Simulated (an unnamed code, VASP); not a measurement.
# One calculation of ZrInSe3, two programs

```xyz
5
Lattice="4.6980 0.0000 0.0000 0.0000 4.6980 0.0000 0.0000 0.0000 4.7194" Properties=species:S:1:pos:R:3 pbc="T T T"
Zr    0.0000    0.0000    0.0000
In    2.3490    2.3490    2.3597
Se    2.3490    2.3490    0.0000
Se    2.3490    0.0000    2.3597
Se    0.0000    2.3490    2.3597
```

Alike in both runs: task relaxation of cell and atoms; functional PBE; k mesh 3 × 3 × 3; occupations gaussian, width 0.15 eV; no spin polarisation.

```csv
,VASP,unnamed code
version,VASP 6.6.1,unnamed code
potentials or method,"VASP PAW PBE potentials, release 64 (Zr_sv, In_d, Se)","scalar-relativistic, plane waves, PAW"
plane-wave cutoff (eV),500,420
valence electrons in the cell,43,73
```

|  | VASP | unnamed code | unnamed code less VASP |
| --- | --- | --- | --- |
| gap on the k mesh at the Fermi level, each at its own relaxed structure (eV) | none | none | - |
| relaxed volume (Å³/atom) | 27.36 | 27.48 | +0.124 |
| relaxed length of the cell vector where the two differ most in proportion (Å) | 5.150 | 5.160 | +0.0095 |

A gap of «none» marks a metal or a gap that the smearing closes. VASP's potentials hold 43 valence electrons a cell and the unnamed code's 73, so a difference there can come from the potentials and not from the codes.

The k mesh is coarse, so the values compare programs but aren't converged. Noted on VASP's run: the volume moved by over 15 %; the highest band isn't always empty, so the run may have too few bands.

Run times:

|  | VASP | unnamed code |
| --- | --- | --- |
| wall time | not given | 33 s |
| run on | 1 core | 1 thread |
| processor | Intel Xeon 8481C | Intel Xeon at 2.5 GHz (Skylake/Cascade Lake) |
| launch command | `mpirun -np 1 vasp_std > vasp.out` | `dft run input.yaml --threads 1 --pin off --max-ram 2560MiB --backend cpu --events-out ev --progress --plain --runs-dir out` |

Each run was timed once on a shared host, so it is rough. The unnamed code's time covers its whole relaxation, of 5 steps. The unnamed code was a development build. These times show the scale of the cost.

A second look at the settings:

There is a warning in the output of the VASP run above:

```
Your highest band is occupied at some k-points! Unless you are
performing a calculation for an insulator or semiconductor, without
unoccupied bands, you have included TOO FEW BANDS!! Please increase
the parameter NBANDS in file INCAR to ensure that the highest band
is unoccupied at all k-points. It is always recommended to include
a few unoccupied bands to accelerate the convergence of
molecular-dynamics runs (even for insulators or semiconductors),
since the presence of unoccupied bands improves wavefunction
prediction and helps to suppress 'band-crossings'.
```

With 25 bands the highest one wasn't always empty. A run without an empty band can't tell whether further states should be occupied, and if they should, its results are off.

So the calculation was run again with this line in the INCAR, and nothing else changed:

```
NBANDS = 35
```

The warning no longer appears.

|  | first run | second run |
| --- | --- | --- |
| relaxed volume per atom (Å³) | 27.36 | 27.34 |
| relaxed length of the first cell vector (Å) | 5.150 | 5.149 |

Here the values hardly move, which could only be known by checking.

Both runs used VASP 6.6.1, the later one in a build with local bug fixes.
